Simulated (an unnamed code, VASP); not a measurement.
# Cross-check of YbSe between VASP and the unnamed code

Wanted: the spread between two codes on one cell, functional and k mesh. The cell is taken from a series of runs on this material, whose earlier steps may have relaxed, scaled, displaced or heated it; both programs get it as it stands.

Main program and level: unnamed code; plane waves, with VASP 6.6.1 beside it; PBE0.

### Step 1. Set-up

Symmetry: Fm-3m, No. 225, cubic system. Conventional cell: a = 5.867 Å, b = 5.867 Å, c = 5.867 Å, α = 90.00°, β = 90.00°, γ = 90.00°. Yb has 6 Se at 2.93 Å nearest. Nearest to Se lie 6 Yb at 2.93 Å. Farther neighbours and most contacts between anions are not listed.

### Step 2. The unnamed code: single point, PBE0

The unnamed code runs on its default PAW (the set named soft_2) files.

With cell and atoms fixed, the geometry can't cause a difference; cores, projectors, grids and the points listed under the comparison can.

The input, input.yaml:

```yaml
crystal:
  lattice:
    - [0.0, 2.9335, 2.9335]
    - [2.9335, 0.0, 2.9335]
    - [2.9335, 2.9335, 0.0]
  atoms:
    - { symbol: Yb, position: [0.0, 0.0, 0.0] }
    - { symbol: Se, position: [0.5, 0.5, 0.5] }
kpoints:
  mp_grid: { grid: [6, 6, 6] }
  band_path:
    path:
      - [0.0, 0.0, 0.0]
      - [0.5, 0.0, 0.5]
      - [0.625, 0.25, 0.625]
      - [0.375, 0.375, 0.75]
      - [0.5, 0.5, 0.5]
      - [0.5, 0.25, 0.75]
    npoints: 1
hamiltonian:
  xc: pbe0
scf:
  occupations: { method: gaussian, width: 0.1 }
  n_extra_bands: 5
output:
  eigenvalues: true
  populations: true
```

Run with:

```console
dft run input.yaml --threads 4 --pin off --max-ram 16384MiB --backend cpu --events-out ev --progress --plain --runs-dir out
```

Numbers of over 12 decimals in the logs are rounded to 6 here.

The program printed:

```text
Yb: projections on atomic orbitals take those of the free atom [Kr 4d10] 4f14 5s2 5p6 5d0 6s2, of charge +0.00 (hamiltonian.pseudopotentials.projection_atoms); the dataset's partial waves leave at most 1.5e-4 of an orbital's norm unspanned inside its sphere
scf.n_extra_bands = 5 over 20 filled bands (N_el = 40.0): the run solves 25 bands
Engine: dft, aarch64-unknown-linux-gnu
Pseudopotentials: kind: paw
Pseudopotential: Yb, paw, valence charge 24, recommended cutoff 420 eV (normal), Yb.paw
[... 16 lines left out ...]
PAW frozen core: Yb, regenerated for the run's functional, and the local potential with it (the file was generated under x = pbe(κ = 0.804, μ = 0.219515), c = pbe(β = 0.066725))
PAW frozen core: Se, regenerated for the run's functional, and the local potential with it (the file was generated under x = pbe(κ = 0.804, μ = 0.219515), c = pbe(β = 0.066725))
PAW one-centre angular grid: Yb, 590 points (default); XC on 64 Gauss nodes
PAW one-centre angular grid: Se, 590 points (default); XC on 64 Gauss nodes
Initial density: superposition of atomic densities (neutral atoms: chi_scale 0, normalization atom), corrected by the library's trained network
Initial wavefunctions: pseudopotential atomic-orbital guess
Functional: x = pbe(κ = 0.804, μ = 0.219515), c = pbe(β = 0.066725), warm-up for x = 0.75 pbe(κ = 0.804, μ = 0.219515) + 0.25 exact, c = pbe(β = 0.066725)
SCF iter   1: F=—  HF=-19267.983580 eV  |F-HF|=—  |Δ(HF+E_count)|=         —  Δρ=1.32e-2  dr2=7.74e-2  ethr=1.77e-3  ⟨swp⟩=5.8  Hψ=1600  notcnv=0
preconditioner: auto → none  [insulator: Δε(μ)=0.125 eV  Ē_g=10.821 eV  σ=0.100 eV  W_gap=0.51  n_scr=14 (ndim 8)  ℏωp=27.7 eV  f_vac=0.012  D(μ)=0.59/eV (n_scr^D=0)]
SCF iter   2: F=—  HF=-19268.175870 eV  |F-HF|=—  |Δ(HF+E_count)|=   1.92e-1  Δρ=6.55e-2  dr2=1.86e0  ethr=1.93e-4  ⟨swp⟩=4.7  Hψ=1217  notcnv=0  recentre
preconditioner: auto → Kerker (q_TF=auto, 2.624 Å⁻¹)  [metal: Δε(μ)=0.098 eV  Ē_g=10.326 eV  σ=0.100 eV  W_gap=0.49  n_scr=14 (ndim 8)  ℏωp=27.7 eV  f_vac=0.014  D(μ)=3.49/eV (n_scr^D=26)]
iter 3 solved again at ethr=1.84e-5 eV; its pass at ethr=1.93e-4 eV (dr2=7.37e-3 eV) is discarded
SCF iter   3: F=—  HF=-19267.969004 eV  |F-HF|=—  |Δ(HF+E_count)|=   2.07e-1  Δρ=4.01e-3  dr2=7.39e-3  ethr=1.84e-5  ⟨swp⟩=2.0  Hψ=1925  notcnv=0
SCF iter   4: F=—  HF=-19267.966566 eV  |F-HF|=—  |Δ(HF+E_count)|=   2.44e-3  Δρ=8.16e-4  dr2=2.62e-4  ethr=1.84e-5  ⟨swp⟩=2.1  Hψ=725  notcnv=0
SCF iter   5: F=—  HF=-19267.966406 eV  |F-HF|=—  |Δ(HF+E_count)|=   1.60e-4  Δρ=8.49e-4  dr2=2.87e-4  ethr=6.56e-7  ⟨swp⟩=4.9  Hψ=1034  notcnv=0
SCF iter   6: F=—  HF=-19267.966376 eV  |F-HF|=—  |Δ(HF+E_count)|=   3.00e-5  Δρ=3.20e-4  dr2=3.66e-5  ethr=6.56e-7  ⟨swp⟩=2.0  Hψ=722  notcnv=0
SCF iter   7: F=—  HF=-19267.966375 eV  |F-HF|=—  |Δ(HF+E_count)|=   8.10e-7  Δρ=2.25e-4  dr2=2.16e-5  ethr=9.16e-8  ⟨swp⟩=2.8  Hψ=735  notcnv=0
SCF iter   8: F=—  HF=-19267.966374 eV  |F-HF|=—  |Δ(HF+E_count)|=   1.38e-6  Δρ=2.40e-5  dr2=2.17e-7  ethr=5.41e-8  ⟨swp⟩=3.9  Hψ=864  notcnv=0
SCF iter   9: F=—  HF=-19267.966374 eV  |F-HF|=—  |Δ(HF+E_count)|=   5.70e-8  Δρ=2.76e-5  dr2=3.60e-7  ethr=5.43e-10  ⟨swp⟩=4.8  Hψ=1115  notcnv=0
[...]
SCF 1 converged in 13 iterations: F = -19267.966374 eV  dr2 = 1.15e-11
  greatest PAW one-centre occupation: 1.000 electrons in one spin orbital (limit 2), on the Se atom at site 1 (counted from 0), in its partial waves of l = 2
Initial density: handed on by an earlier stage of this run
Initial wavefunctions: those handed on with the density
Functional: x = 0.75 pbe(κ = 0.804, μ = 0.219515) + 0.25 exact, c = pbe(β = 0.066725)
Frozen-core exchange: fock
[...]
eigensolver tolerance schedule calibrated: the retry pair's looser diagonalisation under-reported the residual by θ = 0.34 (0.17/decade); ethr = c·dr2/N_el runs at the constant in force after the calibration composes with the one it found (an armed cap, an earlier calibration), c = 3.4e-2
preconditioner: auto → none  [insulator: Δε(μ)=1.991 eV  Ē_g=14.344 eV  σ=0.100 eV  W_gap=1.00  n_scr=14 (ndim 8)  ℏωp=27.7 eV  f_vac=0.012  D(μ)=0.00/eV (n_scr^D=0)]
[...]
SCF 2 converged in 10 iterations: F = -19266.360228 eV  dr2 = 4.19e-10
hybrid outer 1: dexx = +5.532e-2 eV, tail = 1.70e-1 eV
Frozen-core exchange: fock
[...]
preconditioner: auto → none  [insulator: Δε(μ)=1.772 eV  Ē_g=13.471 eV  σ=0.100 eV  W_gap=1.00  n_scr=14 (ndim 8)  ℏωp=27.7 eV  f_vac=0.031  D(μ)=0.00/eV (n_scr^D=0)]
[...]
SCF iter   5: F=-19266.424843 eV  HF=-19266.425035 eV  |F-HF|=1.92e-4  |Δ(HF+E_count)|=   1.87e-3  Δρ=5.93e-4  dr2=1.71e-4  ethr=6.01e-9  ⟨swp⟩=5.1  Hψ=1582  notcnv=0
SCF 3 stopped early in 5 iterations: F = -19266.424843 eV  dr2 = 1.71e-4
hybrid outer 2: dexx = +2.312e-3 eV, tail = 5.38e-4 eV, Δε = 2.79e-1 eV (about 5.30e-2 eV left of the loop's levels)
Frozen-core exchange: fock
SCF iter   1: F=—  HF=-19266.424904 eV  |F-HF|=—  |Δ(HF+E_count)|=         —  Δρ=5.32e-5  dr2=8.44e-6  ethr=6.72e-6  ⟨swp⟩=2.8  Hψ=817  notcnv=0
preconditioner: auto → none  [insulator: Δε(μ)=1.693 eV  Ē_g=13.402 eV  σ=0.100 eV  W_gap=1.00  n_scr=14 (ndim 8)  ℏωp=27.7 eV  f_vac=0.037  D(μ)=0.00/eV (n_scr^D=0)]
SCF iter   2: F=—  HF=-19266.424917 eV  |F-HF|=—  |Δ(HF+E_count)|=   1.36e-5  Δρ=2.10e-4  dr2=2.39e-5  ethr=5.12e-9  ⟨swp⟩=5.1  Hψ=1286  notcnv=0
SCF iter   3: F=—  HF=-19266.424913 eV  |F-HF|=—  |Δ(HF+E_count)|=   4.10e-6  Δρ=1.06e-4  dr2=1.07e-5  ethr=5.12e-9  ⟨swp⟩=4.1  Hψ=1025  notcnv=0
SCF iter   4: F=—  HF=-19266.424912 eV  |F-HF|=—  |Δ(HF+E_count)|=   1.05e-6  Δρ=4.58e-5  dr2=7.16e-6  ethr=5.12e-9  ⟨swp⟩=3.9  Hψ=881  notcnv=0
SCF iter   5: F=—  HF=-19266.425052 eV  |F-HF|=—  |Δ(HF+E_count)|=   1.40e-4  Δρ=6.57e-5  dr2=1.91e-6  ethr=2.02e-9  ⟨swp⟩=4.6  Hψ=1152  notcnv=0
SCF iter   6: F=—  HF=-19266.425051 eV  |F-HF|=—  |Δ(HF+E_count)|=   9.45e-7  Δρ=1.77e-5  dr2=1.81e-7  ethr=2.02e-9  ⟨swp⟩=4.2  Hψ=1064  notcnv=0
SCF iter   7: F=—  HF=-19266.425051 eV  |F-HF|=—  |Δ(HF+E_count)|=   2.62e-8  Δρ=1.12e-5  dr2=1.18e-7  ethr=2.57e-10  ⟨swp⟩=2.2  Hψ=784  notcnv=0
iter 8 solved again at ethr=4.63e-12 eV; its pass at ethr=1.07e-10 eV (dr2=1.85e-9 eV) is discarded
SCF iter   8: F=-19266.425051 eV  HF=-19266.425051 eV  |F-HF|=2.22e-9  |Δ(HF+E_count)|=   7.37e-9  Δρ=2.48e-6  dr2=7.14e-8  ethr=4.63e-12  ⟨swp⟩=3.4  Hψ=1829  notcnv=0
SCF 4 converged in 8 iterations: F = -19266.425051 eV  dr2 = 7.14e-8
hybrid outer 3: dexx = +7.978e-6 eV, tail = 2.60e-7 eV, Δε = 2.38e-2 eV (about 9.22e-4 eV left of the loop's levels)
NSCF: frozen V_eff on 6 k-points
hybrid SCF converged: 3 outer / 23 inner (+13 warm-up), last move |dexx| = 7.98e-6 eV, tail = 2.60e-7 eV
Stability not checked: this state was not tested for a lower state beside it, because the functional holds exact exchange (a hybrid, or Hartree-Fock), whose exchange loop this test does not read (fock_operator; see scf.lower_state_search)
Free energy (F): -19266.425052 eV
Frozen-core exchange: fock
Harris-Foulkes:  -19266.425052 eV  (|F-HF|=2.22e-9)
Internal energy: -19266.425052 eV  (E = F + TS)
E sigma→0 (E₀):  -19266.425052 eV
Fermi energy:    11.941985 eV
--- Per-component energies (eV) ---
  E_band       = -373.147915
  E_kinetic    = 468.793010
  E_local      = -8204.421186  (includes V_loc(G=0)·N_el)
  E_nonlocal   = -40.653979
  E_hartree    = 3747.052947
  E_xc         = -205.865814
  E_vxc        = -232.233544  (∫ρ·V_xc dr)
  E_exx        = -183.250170  (= α·E_x^exact, valence–valence)
  E_paw        = -9140.490061  (= ΣΔE_a)
  E_vpaw       = 507.758498  (= ΣTr[D̂ρ^β])
  E_aug_tail   = -0.000588  (compensation charges beyond the density's cutoff)
  E_ewald      = -5708.218885
  E_core_change = 0.629673  (= ΣΔE_core)
  E_smearing   = -0.000000  (= −TS)
  E_closure    = -0.000000  (closes the sum)
  Σ components = -19266.425052   (vs F -19266.425052, Δ=-3.64e-12)
--- Band table (eV; the first three rows and the last of 16) ---
  k-point 0: bands = [... 16 lower, 10.5974, 11.0926, 11.0926, 11.0926, 14.1902, 15.1833, 15.1833, 15.1833, ... 1 higher]
  k-point 1: bands = [... 16 lower, 10.5974, 10.7619, 10.8476, 10.8476, 14.8825, 15.7377, 15.7377, 16.1895, ... 1 higher]
  k-point 2: bands = [... 16 lower, 10.5976, 10.6132, 10.6310, 10.6310, 15.3293, 17.1022, 17.1022, 18.3092, ... 1 higher]
  k-point 15: bands = [... 16 lower, 10.5755, 10.5836, 10.5860, 10.6688, 14.5603, 16.6722, 17.7241, 18.9347, ... 1 higher]
--- Löwdin populations: 2 sites ---
  site symbol       q [e]
     0     Yb     23.7664
     1     Se     16.2020
  spilling = 0.000791 (of n_electrons = 40.000000)
```

It took 48 s on 4 threads of Arm Neoverse V1, shared host; peak memory 2 GiB.

In the SCF lines HF is the Harris–Foulkes energy and dr2 the Hartree energy of the density residual, in eV; the loop may stop once dr2 is under the threshold and the program's other checks hold. Hψ counts applications of the Hamiltonian.

### Step 3. VASP: single point, PBE0

The same cell, functional, mesh and smearing now go to VASP, with its own data sets.

Lines of VASP's logs that name or quote its potential files are left out.

The run reads the wave functions of an earlier VASP run, which isn't shown here.

The input, INCAR:

```
SYSTEM = YbSe
PREC = Accurate
ENCUT = 450
EDIFF = 1E-06
NELM = 100
ISMEAR = 0
SIGMA = 0.1
LREAL = .FALSE.
ALGO = Normal
LHFCALC = .TRUE.
AEXX = 0.25
GGA = PE
LASPH = .TRUE.
NBANDS = 21
PRECFOCK = Fast
LORBIT = 11
LWAVE = .FALSE.
LCHARG = .FALSE.
KPAR = 16
ISIF = 2
```

The input, POSCAR:

```
YbSe
1.0
    0.0000000000      2.9335000000      2.9335000000
    2.9335000000      0.0000000000      2.9335000000
    2.9335000000      2.9335000000      0.0000000000
Yb Se
1 1
Direct
    0.0000000000      0.0000000000      0.0000000000
    0.5000000000      0.5000000000      0.5000000000
```

The input, KPOINTS:

```
Automatic mesh
0
Gamma
6 6 6
0 0 0
```

PAW data sets: Yb and Se (PBE family, release 64).

Run with:

```console
mpirun -np 16 vasp_std
```

The program printed:

```text
[banner, memory and clock lines left out]
running   16 mpi-ranks, on    1 nodes
 distrk:  each k-point on    1 cores,   16 groups
 distr:  one band on    1 cores,    1 groups

 POSCAR found type information on POSCAR YbSe
 POSCAR found :  2 types and       2 ions
|                                                                             |
|           W    W    AA    RRRRR   N    N  II  N    N   GGGG   !!!           |
|           W    W   A  A   R    R  NN   N  II  NN   N  G    G  !!!           |
|           W    W  A    A  R    R  N N  N  II  N N  N  G       !!!           |
|           W WW W  AAAAAA  RRRRR   N  N N  II  N  N N  G  GGG   !            |
|           WW  WW  A    A  R   R   N   NN  II  N   NN  G    G                |
|           W    W  A    A  R    R  N    N  II  N    N   GGGG   !!!           |
|                                                                             |
|     For optimal performance we recommend to set                             |
|       NCORE = 2 up to number-of-cores-per-socket                            |
|     NCORE specifies how many cores store one orbital (NPAR=cpu/NCORE).      |
|     This setting can greatly improve the performance of VASP for DFT.       |
|     The default, NCORE=1 might be grossly inefficient on modern             |
|     multi-core architectures or massively parallel machines. Do your [...]  |
|     Unfortunately you need to use the default for GW and RPA                |
|     calculations (for HF NCORE is supported but not extensively tested      |
|     yet).                                                                   |
|                                                                             |

 LDA part: xc-table for (Slater+PW92), standard interpolation
 found WAVECAR, reading the header
 POSCAR, INCAR and KPOINTS ok, starting setup
 FFT: planning ... GRIDC
 FFT: planning ... GRID_SOFT
 FFT: planning ... GRID
 reading WAVECAR
 the WAVECAR file was read successfully
 initial charge from wavefunction
 entering main loop
       N       E                     dE             d eps       ncg     rms          rms(c)
DAV:   1    -0.147140719096E+02   -0.14714E+02   -0.43983E+00   883   0.733E+01    0.113E+01
DAV:   2    -0.143964911315E+02    0.31758E+00   -0.28122E+00   844   0.131E+02    0.122E+01
DAV:   3    -0.144336699641E+02   -0.37179E-01   -0.19265E-01  1074   0.102E+01    0.671E+00
[... 3 lines left out ...]
DAV:   7    -0.144346206524E+02    0.10784E-04   -0.14365E-04  1238   0.200E-01    0.121E+00
DAV:   8    -0.144346210184E+02   -0.36597E-06   -0.54110E-05  1190   0.105E-01    0.807E-01
DAV:   9    -0.144346214987E+02   -0.48028E-06   -0.69267E-06  1006   0.225E-02
   1 F= -.14434621E+02 E0= -.14434621E+02  d E =-.532620E-12
```

Hardware: 16 MPI ranks of Intel Xeon 6975P-C (Granite Rapids), shared host.

From OUTCAR (step 3):

```text
ion  position               nearest neighbor table
   1  0.000  0.000  0.000-   2 2.93   2 2.93   2 2.93   2 2.93   2 2.93   2 2.93
   2  0.500  0.500  0.500-   1 2.93   1 2.93   1 2.93   1 2.93   1 2.93   1 2.93

  LATTYP: Found a face centered cubic cell.
 ALAT       =     5.8670000000

 Subroutine GETGRP returns: Found 48 space group operations
 (whereof 48 operations were pure point group operations)

The static configuration has the point symmetry O_h .

 Found     16 irreducible k-points:

   k-points           NKPTS =     16   k-points in BZ     NKDIM =    216   number of bands    NBANDS=     21

   dimension x,y,z NGX =    30 NGY =   30 NGZ =   30
   dimension x,y,z NGXF=    60 NGYF=   60 NGZF=   60

   ENCUT  =  450.0 eV  33.07 Ry    5.75 a.u.   7.18  7.18  7.18*2*pi/ulx,y,z

   NELECT =      30.0000    total number of electrons

 k-points in reciprocal lattice and weights: Automatic mesh
   0.00000000  0.00000000  0.00000000       0.005
   0.16666667  0.00000000  0.00000000       0.037
   0.33333333  0.00000000  0.00000000       0.037
   0.50000000  0.00000000  0.00000000       0.019
   0.16666667  0.16666667  0.00000000       0.028
   0.33333333  0.16666667  0.00000000       0.111
   0.50000000  0.16666667  0.00000000       0.111
  -0.33333333  0.16666667  0.00000000       0.111
  -0.16666667  0.16666667  0.00000000       0.056
[...]
-0.33333333  0.33333333  0.16666667       0.111
  -0.33333333  0.50000000  0.16666667       0.056

  exchange ACFDT corr.  =         0.00000000  see jH, gK, PRB 81, 115126

 average (electrostatic) potential at core
       1 -23.5188       2 -50.7613

 E-fermi :   3.0046

 k-point     1 :       0.0000    0.0000    0.0000
  band No.  band energies     occupation
    ...
     11       2.0793      2.00000
     12       2.0793      2.00000
     13       2.5451      2.00000
     14       2.5451      2.00000
     15       2.5451      2.00000
     16       5.4904      0.00000
     17       6.4781      0.00000
     18       6.4781      0.00000
     19       6.4781      0.00000
     20       7.5202      0.00000
    ...

 k-point     2 :       0.1667    0.0000    0.0000
  band No.  band energies     occupation
    ...
     11       2.0545      2.00000
     12       2.0792      2.00000
     13       2.2373      2.00000
     14       2.3144      2.00000
     15       2.3144      2.00000
     16       6.1845      0.00000
     17       7.0310      0.00000
     18       7.0310      0.00000
     19       7.4868      0.00000
     20       8.5366      0.00000
    ...

 k-point     3 :       0.3333    0.0000    0.0000
  band No.  band energies     occupation
    ...
     11       2.0116      2.00000
     12       2.0794      2.00000
     13       2.0948      2.00000
     14       2.1107      2.00000
     15       2.1107      2.00000
     16       6.6405      0.00000
     17       8.3899      0.00000
     18       8.3899      0.00000
     19       9.6017      0.00000
     20      10.6969      0.00000
    ...

  Total        0.0829834      0.0829834      0.0829834      0.0000000      0.0000000     -0.0000000
  in kB        2.6333806      2.6333806      2.6333806      0.0000000      0.0000000     -0.0000000
  external PRESSURE =       2.6333806 kB  Pullay stress =       0.0000000 kB

  energy-cutoff  :      450.00
  volume of cell :       50.49
      direct lattice vectors                 reciprocal lattice vectors
     0.000000000  2.933500000  2.933500000    -0.170444861  0.170444861  0.170444861
     2.933500000  0.000000000  2.933500000     0.170444861 -0.170444861  0.170444861
     2.933500000  2.933500000  0.000000000     0.170444861  0.170444861 -0.170444861

 POSITION                                       TOTAL-FORCE (eV/Angst)
 -----------------------------------------------------------------------------------
      0.00000      0.00000      0.00000         0.000000      0.000000      0.000000
      2.93350      2.93350      2.93350        -0.000000     -0.000000     -0.000000
 -----------------------------------------------------------------------------------
    total drift:                                0.000010      0.000007      0.000005

  FREE ENERGIE OF THE ION-ELECTRON SYSTEM (eV)
  ---------------------------------------------------
  free  energy   TOTEN  =       -14.4346214987 eV

  energy  without entropy=      -14.4346214987  energy(sigma->0) =      -14.43462150

 total charge
# of ion       s       p       d       f       tot
--------------------------------------------------
    1        2.089   6.094   0.265  13.820  22.267
    2        1.437   2.558   0.013   0.000   4.008
--------------------------------------------------
tot          3.526   8.652   0.277  13.820  26.276

[... 3 further parts left out ...]
```

This run has no spin polarisation, so a moment on Yb, if there is one, isn't seen.

### Step 4. Comparison

Known differences besides the potentials themselves: exact exchange at q = 0 is treated differently, which shows on coarse meshes; VASP keeps PBE cores, the unnamed code makes them for the functional; the data sets hold 40 valence electrons in the unnamed code (on its default PAW (the set named soft_2) files) and 30 in VASP; the cutoff is 420 eV in the unnamed code and 450 eV in VASP; VASP takes a coarser grid for exact exchange (PRECFOCK = Fast). Total energies have different zeros and are not compared.

Compared:

| quantity | unnamed code | VASP | difference |
| --- | --- | --- | --- |
| gap on the k mesh (eV) | 1.699 | 1.553 | +0.146 |

A gap on the mesh is an upper bound, since the band edges may lie between its points.

### Step 5. Summary of results

```json
{
  "difference in gap on the k mesh (single point, PBE0)": "0.15 eV"
}
```

What this shows: The difference in gap on the k mesh is 0.15 eV (single point, PBE0), beyond the 0.08 eV picked in this series as the mark of a large difference. The data sets hold unlike numbers of valence electrons (40 in the unnamed code and 30 in VASP), so part of the differences may come from the potentials. What causes the difference of the single point, PBE0 pair stays open here. Such differences can come from data sets, numerical settings and the points named under the comparisons, not from the functional's error against experiment.

### Correction: the electronic cycle stopped too early

The electronic cycle of VASP's single point in step 3 ended like this:

```text
DAV:   7    -0.144346206524E+02    0.10784E-04   -0.14365E-04  1238   0.200E-01    0.121E+00
DAV:   8    -0.144346210184E+02   -0.36597E-06   -0.54110E-05  1190   0.105E-01    0.807E-01
DAV:   9    -0.144346214987E+02   -0.48028E-06   -0.69267E-06  1006   0.225E-02
```

It met EDIFF = 1e-06 eV while the density's residual, rms(c) in the last column, was still 0.081. EDIFF only tests the change in energy from one step to the next, and that can pause while the density is still moving.

The rerun has a tighter EDIFF. It starts from fresh semilocal orbitals, as the first run did. Changes to INCAR:

```diff
-EDIFF = 1E-06
+EDIFF = 1E-09
-NELM = 100
+NELM = 300
```

Started by `mpirun -np 16 vasp_std`, it ends with:

```text
DAV:  16    -0.144346230257E+02   -0.77854E-08   -0.53638E-09  1078   0.664E-04    0.190E-02
DAV:  17    -0.144346230276E+02   -0.18854E-08   -0.19635E-09   924   0.444E-04    0.119E-02
DAV:  18    -0.144346230274E+02    0.19010E-09   -0.51699E-10   518   0.300E-04
   1 F= -.14434623E+02 E0= -.14434623E+02  d E =-.560062E-12
```

The runs side by side:

| run | EDIFF (eV) | last rms(c) | energy (eV) | gap (eV) | pressure (GPa) |
| --- | --- | --- | --- | --- | --- |
| first run | 1e-06 | 8.1e-02 | -14.4346 | 1.553 | 0.26 |
| the same again | 1e-06 | 8.1e-02 | -14.4346 | 1.553 | 0.26 |
| test | 1e-08 | 3.0e-03 | -14.4346 | 1.554 | 1.74 |
| rerun | 1e-09 | 1.2e-03 | -14.4346 | 1.554 | 1.76 |

The last step of the series changes these results by at most 0.001 eV and 0.03 GPa, which is about how well the rerun is converged in this setting. The first run was on 16 MPI ranks of Intel Xeon 6975P-C (Granite Rapids), shared host. The new runs used another build of VASP 6.6.1, on 16 MPI ranks of AMD EPYC (Zen 3) in a virtual machine, shared host.

The pressure goes from 0.26 to 1.76 GPa. These values supersede the first ones. Other numbers and conclusions above still rest on the first settings, and may be off too.

Beside the unnamed code, whose run is unchanged (differences are the unnamed code less VASP):

| quantity | unnamed code | VASP, first | VASP, rerun | difference, first | difference, rerun |
| --- | --- | --- | --- | --- | --- |
| gap (eV) | 1.699 | 1.553 | 1.554 | +0.146 | +0.145 |

[Lines on the potential files, build, host, timing and source positions are cut from VASP's logs without a mark.]

[Logs are printed without paths, hosts, clocks, repeated set-up lines and the standing remarks that a program may print on its own settings, such as how far it seeks lower states.]

[Hosts, paths, dates, database ids (printed as entryN), source tags and the programs' standing remarks are cut or masked in the printed files.]

[VASP runs that did not converge can be left out without a line of their own.]
